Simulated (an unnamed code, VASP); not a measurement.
# Cross-check of NbTe2 between VASP and the unnamed code, part 2 of 2

Aim: how closely do two programs agree when they are given the same cell, functional and k mesh? The cell is taken from a series of runs on this material, whose earlier steps may have relaxed, scaled, displaced or heated it; both programs get it as it stands.

VASP 6.6.1 and the unnamed code.

So far: Set-up; VASP: zone-centre phonons, PBEsol.

## (3) the unnamed code: zone-centre phonons, PBEsol

Level of this step: the unnamed code beside VASP: Kohn-Sham DFT, plane waves, PBEsol (unnamed code).

The unnamed code runs on its PAW soft_1 files.

The same cell, functional, mesh and smearing now go to the unnamed code, which takes its cutoff from its data sets.

input.yaml reads:

```yaml
crystal:
  lattice:
    - [3.5838147352, 0.0, 0.0]
    - [-1.7919073676, 3.1036746032, 0.0]
    - [0.0, 0.0, 30.424]
  atoms:
    - { symbol: Nb, position: [0.0, 0.0, 0.328687878] }
    - { symbol: Te, position: [0.3333333333, 0.6666666667, 0.3898498279] }
    - { symbol: Te, position: [0.6666666667, 0.3333333333, 0.2675259281] }
  periodic: [true, true, false]
kpoints:
  mp_grid: { grid: [18, 18, 1] }
hamiltonian:
  xc: pbesol
  pseudopotentials: { kind: paw, paw: { folder: soft_1 }, xc_functional: pbe }
scf:
  occupations: { method: methfessel_paxton, width: 0.2 }
output:
  eigenvalues: true
phonons:
  method: dfpt
```

Started as:

```sh
$ dft run input.yaml --threads 4 --pin off --max-ram 16384MiB --backend cpu --events-out ev --progress --plain --runs-dir out
```

Numbers of over 12 decimals in the logs are rounded to 6 here.

What it wrote:

```text
Warning: crystal.symmetry: narrowed to the stabiliser of the run's FFT grids — unitary ops 12 → 6. A phonons.method: dfpt run fills in the rows of the dynamical matrix that it does not solve by its symmetry operations, which is exact only for operations that map its FFT grids onto themselves: filled in by any other, the frequencies could depend on the order in which like atoms are typed, or, by more than the grids' own error, on where the crystal sits among the grids' points. Excluded: 6 operations. The run can therefore solve more perturbations, solve them on more k-points, or both, and cost more. [rest of the remark cut]
Engine: dft, aarch64-unknown-linux-gnu
Pseudopotentials: kind: paw
Pseudopotential: Nb, paw, valence charge 13, recommended cutoff 420 eV (normal), soft_1/Nb.paw
Pseudopotential: Te, paw, valence charge 16, recommended cutoff 420 eV (normal), soft_1/Te.paw
Functional definition: PBEsol
  exchange = pbesol_x
  correlation = pbesol_c
Crystal: 3 atoms, lattice volume = 338.406 Å³
Basis set: ecut = 420 eV, 6467 PW (Γ), exchange–correlation on 48×48×432 points (8 copies of the dense FFT grid, shifted against one another)
Bands: 27, of which v1, the nominal top of the filled ones, is band 23 counted from 1 (22 counted from 0)
Symmetry: 12 space group operations
k-points: 91 of 324 (irreducible under 2 space group operations, time reversal used)
Non-local potential: Nb, projectors of the file, l = 0: 3, l = 1: 2, l = 2: 2, l = 3: 1
Non-local potential: Te, projectors of the file, l = 0: 2, l = 1: 2, l = 2: 2, l = 3: 1
PAW form: soft (Blöchl's): semilocal exchange-correlation on the pseudo side does not see the compensation charge
PAW frozen core: Nb, regenerated for the run's functional, and the local potential with it (the file was generated under x = pbe(κ = 0.804, μ = 0.219515), c = pbe(β = 0.066725))
PAW frozen core: Te, regenerated for the run's functional, and the local potential with it (the file was generated under x = pbe(κ = 0.804, μ = 0.219515), c = pbe(β = 0.066725))
PAW one-centre angular grid: Nb, 590 points (default); XC on 64 Gauss nodes
PAW one-centre angular grid: Te, 590 points (default); XC on 64 Gauss nodes
Initial density: superposition of atomic densities (neutral atoms: chi_scale 0, normalization atom)
Initial wavefunctions: pseudopotential atomic-orbital guess
Functional: x = pbesol(κ = 0.804, μ = 0.123457), c = pbesol(β = 0.046)
SCF iter   1: F=—  HF=-18300.700683 eV  |F-HF|=—  |Δ(HF+E_count)|=         —  Δρ=2.30e-2  dr2=2.79e0  ethr=3.10e-3  ⟨swp⟩=13.6  Hψ=17476  notcnv=0
preconditioner: auto → LDOS  [metal: Δε(μ)=0.030 eV  Ē_g=7.392 eV  σ=0.200 eV  W_gap=0.13  n_scr=18 (ndim 8)  ℏωp=8.3 eV  f_vac=0.735  D(μ)=2.32/eV (n_scr^D=10)  β→1.0]
SCF iter   2: F=—  HF=-18299.970245 eV  |F-HF|=—  |Δ(HF+E_count)|=   7.30e-1  S|Δr|=    0.00e0  Δρ=1.16e-2  dr2=4.12e-1  ethr=3.10e-3  ⟨swp⟩=4.0  Hψ=6706  notcnv=0  defer=1
SCF iter   3: F=—  HF=-18299.914617 eV  |F-HF|=—  |Δ(HF+E_count)|=   5.56e-2  S|Δr|=    0.00e0  Δρ=4.59e-3  dr2=9.77e-2  ethr=9.15e-4  ⟨swp⟩=3.0  Hψ=6022  notcnv=0  defer=1
SCF iter   4: F=—  HF=-18299.887800 eV  |F-HF|=—  |Δ(HF+E_count)|=   2.68e-2  S|Δr|=    0.00e0  Δρ=1.39e-3  dr2=9.84e-3  ethr=2.17e-4  ⟨swp⟩=4.0  Hψ=6043  notcnv=0  defer=1
SCF iter   5: F=—  HF=-18299.885169 eV  |F-HF|=—  |Δ(HF+E_count)|=   2.63e-3  S|Δr|=    0.00e0  Δρ=2.16e-4  dr2=2.54e-4  ethr=2.19e-5  ⟨swp⟩=3.0  Hψ=4750  notcnv=0  defer=1
SCF iter   6: F=—  HF=-18299.885120 eV  |F-HF|=—  |Δ(HF+E_count)|=   4.85e-5  S|Δr|=    0.00e0  Δρ=5.26e-5  dr2=1.36e-5  ethr=5.65e-7  ⟨swp⟩=3.9  Hψ=6067  notcnv=0  defer=1
SCF iter   7: F=—  HF=-18299.885121 eV  |F-HF|=—  |Δ(HF+E_count)|=   8.70e-7  S|Δr|=    0.00e0  Δρ=9.46e-6  dr2=6.06e-7  ethr=3.02e-8  ⟨swp⟩=3.5  Hψ=5135  notcnv=0  defer=1
SCF iter   8: F=—  HF=-18299.885205 eV  |F-HF|=—  |Δ(HF+E_count)|=   8.39e-5  S|Δr|=    0.00e0  Δρ=1.78e-6  dr2=1.25e-8  ethr=1.35e-9  ⟨swp⟩=3.4  Hψ=5469  notcnv=0  defer=1
SCF iter   9: F=—  HF=-18299.885205 eV  |F-HF|=—  |Δ(HF+E_count)|=   3.40e-8  S|Δr|=    0.00e0  Δρ=4.40e-7  dr2=5.72e-10  ethr=2.78e-11  ⟨swp⟩=4.0  Hψ=6258  notcnv=0  defer=1
SCF iter  10: F=—  HF=-18299.885205 eV  |F-HF|=—  |Δ(HF+E_count)|=   9.55e-9  S|Δr|=    0.00e0  Δρ=1.23e-7  dr2=7.61e-11  ethr=1.27e-12  ⟨swp⟩=3.5  Hψ=5616  notcnv=0  defer=1
SCF iter  11: F=-18299.885205 eV  HF=-18299.885205 eV  |F-HF|=5.46e-11  |Δ(HF+E_count)|=   1.47e-9  S|Δr|=    0.00e0  Δρ=1.82e-8  dr2=2.61e-12  ethr=1.00e-12  ⟨swp⟩=15.4  Hψ=21886  notcnv=0
SCF 1 converged in 11 iterations: F = -18299.885205 eV  dr2 = 2.61e-12
  greatest PAW one-centre occupation: 0.998 electrons in one spin orbital (limit 2), on the Te atom at site 2 (counted from 0), in its partial waves of l = 2
DFPT response loops at Γ: preconditioner auto → none (partly filled bands, converged f_vac=0.741); β = 0.50; Broyden in place of MSR1
SCF converged after 11 iterations
Stability not checked: this state was not tested for a lower state beside it, because cold or Methfessel-Paxton smearing, or corrected tetrahedra, fill the levels in a way that the test cannot read (fill_not_monotonic; see scf.lower_state_search)
Free energy (F): -18299.885205 eV
Harris-Foulkes:  -18299.885205 eV  (|F-HF|=5.46e-11)
Internal energy: -18299.883139 eV  (E = F + TS)
E sigma→0 (E₀):  -18299.884689 eV
Entropy (-TS):   -0.002066 eV (-0.689 meV/atom)
Fermi energy:    -4.654460 eV
--- Per-component energies (eV) ---
  E_band       = -1317.177228
  E_kinetic    = 718.455553
  E_local      = -97749.911980  (includes V_loc(G=0)·N_el)
  E_nonlocal   = 234.377344
  E_hartree    = 48398.700719
  E_xc         = -407.653537
  E_vxc        = -403.884607  (∫ρ·V_xc dr)
  E_paw        = -12215.057079  (= ΣΔE_a)
  E_vpaw       = -913.615447  (= ΣTr[D̂ρ^β])
  E_aug_tail   = 0.000205  (compensation charges beyond the density's cutoff)
  E_ewald      = 42720.267305
  E_core_change = 0.938332  (= ΣΔE_core)
  E_smearing   = -0.002066  (= −TS)
  E_closure    = 0.000000  (closes the sum)
  Σ components = -18299.885205   (vs F -18299.885205, Δ=0.00e0)
--- Band table (eV; the first three rows and the last of 91) ---
  k-point 0: bands = [... 19 lower, -6.4898, -4.9669, -4.4250, -4.4250, -3.1988, -3.1988, -0.6107, -0.6107]
  k-point 1: bands = [... 19 lower, -6.3287, -4.9931, -4.5789, -4.5409, -3.2959, -3.1118, -0.9168, -0.6733]
  k-point 2: bands = [... 19 lower, -6.1682, -5.3006, -4.8160, -4.7876, -3.4302, -2.9530, -1.4827, -0.8114]
  k-point 90: bands = [... 19 lower, -7.5439, -7.4684, -6.7525, -4.0280, -3.6390, -2.4786, -2.3162, -0.6489]
--- Phonons (Γ-DFPT): 6 representative perturbations + reference, on 91 of 324 k-points (Σ response iterations 31) ---
  ASR residual: 5.581e-5 → 0.000e0 eV/Å²; symmetrization residual: 3.375e-5 eV/Å²
  The last average, over the group as it would stand without the narrowing to the FFT grids, took up to 4.299e-6 eV/Å² of the zone centre's force constants
  ASR residual per site (eV/Å²): 3.22e-5 4.55e-5 5.58e-5
  Γ frequencies (cm⁻¹): 0.00 0.00 0.00 104.79 104.79 154.76 165.25 165.25 280.29
  non-analytic LO–TO correction: not included (Born effective charges unavailable; polar crystals: no LO–TO splitting at Γ)
```

It took 2.9 min on 4 threads of Arm Neoverse V1, shared host; peak memory 2.6 GiB.

## (4) Differences

Known differences besides the potentials themselves: the unnamed code cuts the interaction across the vacuum, VASP repeats the sheet with a dipole correction (LDIPOL); the data sets hold 45 valence electrons in the unnamed code (on its PAW soft_1 files) and 25 in VASP; the cutoff is 420 eV in the unnamed code and 500 eV in VASP; the unnamed code makes its cores anew for this functional, VASP keeps those of its PBE data sets. Total energies have different zeros and are not compared.

The two programs side by side:

| quantity | unnamed code | VASP | difference |
| --- | --- | --- | --- |
| frequency 1 of the sorted lists (cm⁻¹) | 0.0 | -117.8 | +117.8 |

That frequency is where the two lists differ most. Here are all the zone-centre modes by rising frequency (cm⁻¹; imaginary ones negative). Three are rigid translations and should lie at zero:

| program | modes |
| --- | --- |
| unnamed code | 0.0, 0.0, 0.0, 104.8, 104.8, 154.8, 165.2, 165.2, 280.3 |
| VASP | -117.8, -0.1, -0.1, 104.7, 104.7, 154.9, 167.4, 167.4, 379.4 |

Not compared: the zone-centre modes one by one (VASP has an acoustic mode far from zero). Where the cell holds vacuum, a pressure given here is an average over it and none of the material.

## (5) Summary of results

* difference in frequency 1 of the sorted lists (zone-centre phonons, PBEsol): 118 cm⁻¹

The difference in frequency 1 of the sorted lists is 118 cm⁻¹ (zone-centre phonons, PBEsol). The data sets hold unlike numbers of valence electrons (45 in the unnamed code and 25 in VASP), so part of the differences may come from the potentials. What causes the difference of the zone-centre phonons, PBEsol pair stays open here. How closely two codes agree says nothing of how well the functional describes the real material.

## Going back: the dipole correction in a response run

The run discussed here is from an earlier part, so its input isn't shown above.

The input of VASP's phonon run of NbTe2 at PBEsol combines linear response (IBRION = 8) with the dipole correction (LDIPOL). VASP doesn't warn of that, but in this version the combination can spoil the modes that move atoms along the normal. The modes show it: a free slab can be moved in any direction at no cost, so three of them must be zero, yet only two lie within 10 cm⁻¹ of zero.

The rerun leaves the dipole correction out. Changes to INCAR:

```diff
-LDIPOL = .TRUE.
-IDIPOL = 3
-DIPOL = 0.5 0.5 0.329
-LVHAR = .TRUE.
-KPAR = 2
+KPAR = 8
```

KPAR shares the k points among the ranks. Before and after:

| run | LDIPOL |
| --- | --- |
| first run | on |
| rerun | off |
| finite displacements | on |

The modes in cm⁻¹, with imaginary ones negative and each column sorted, so that a row need not be the same vibration throughout:

| no. | first run | rerun | finite displacements | unnamed code, unchanged |
| --- | --- | --- | --- | --- |
| 1 | -117.8 | -0.1 | 0.0 | 0.0 |
| 2 | -0.1 | -0.1 | 0.0 | 0.0 |
| 3 | -0.1 | 0.0 | 0.0 | 0.0 |
| 4 | 104.7 | 104.7 | 104.7 | 104.8 |
| 5 | 104.7 | 104.7 | 104.7 | 104.8 |
| 6 | 154.9 | 154.9 | 154.9 | 154.8 |
| 7 | 167.4 | 167.1 | 165.2 | 165.2 |
| 8 | 167.4 | 167.1 | 165.2 | 165.2 |
| 9 | 379.4 | 280.8 | 280.7 | 280.3 |

Finite displacements (IBRION = 6) are an independent check, and do work with the dipole correction. Row by row, the rerun and that check differ by at most 2.0 cm⁻¹. Differences are taken before rounding. The first run was on 2 MPI ranks of Intel Xeon Platinum 8375C at 2.90GHz (Ice Lake), shared host. The new runs used another build of VASP 6.6.1, on 8 MPI ranks of AMD EPYC (Zen 3) in a virtual machine, shared host.

Row by row, the first run and the rerun differ most at no. 1 (-117.8 against -0.1 cm⁻¹) and no. 9 (379.4 against 280.8 cm⁻¹). Row by row, the rerun and the unnamed code differ by at most 1.9 cm⁻¹. These values supersede the first ones. Other numbers and conclusions above still rest on the first settings, and may be off too.

[Lines on the potential files, build, host, timing and source positions are cut from VASP's logs without a mark.]

[Logs are printed without paths, hosts, clocks, repeated set-up lines and the standing remarks that a program may print on its own settings, such as how far it seeks lower states.]

[Hosts, paths, dates, database ids (printed as entryN), source tags and the programs' standing remarks are cut or masked in the printed files.]

[VASP runs that did not converge can be left out without a line of their own.]
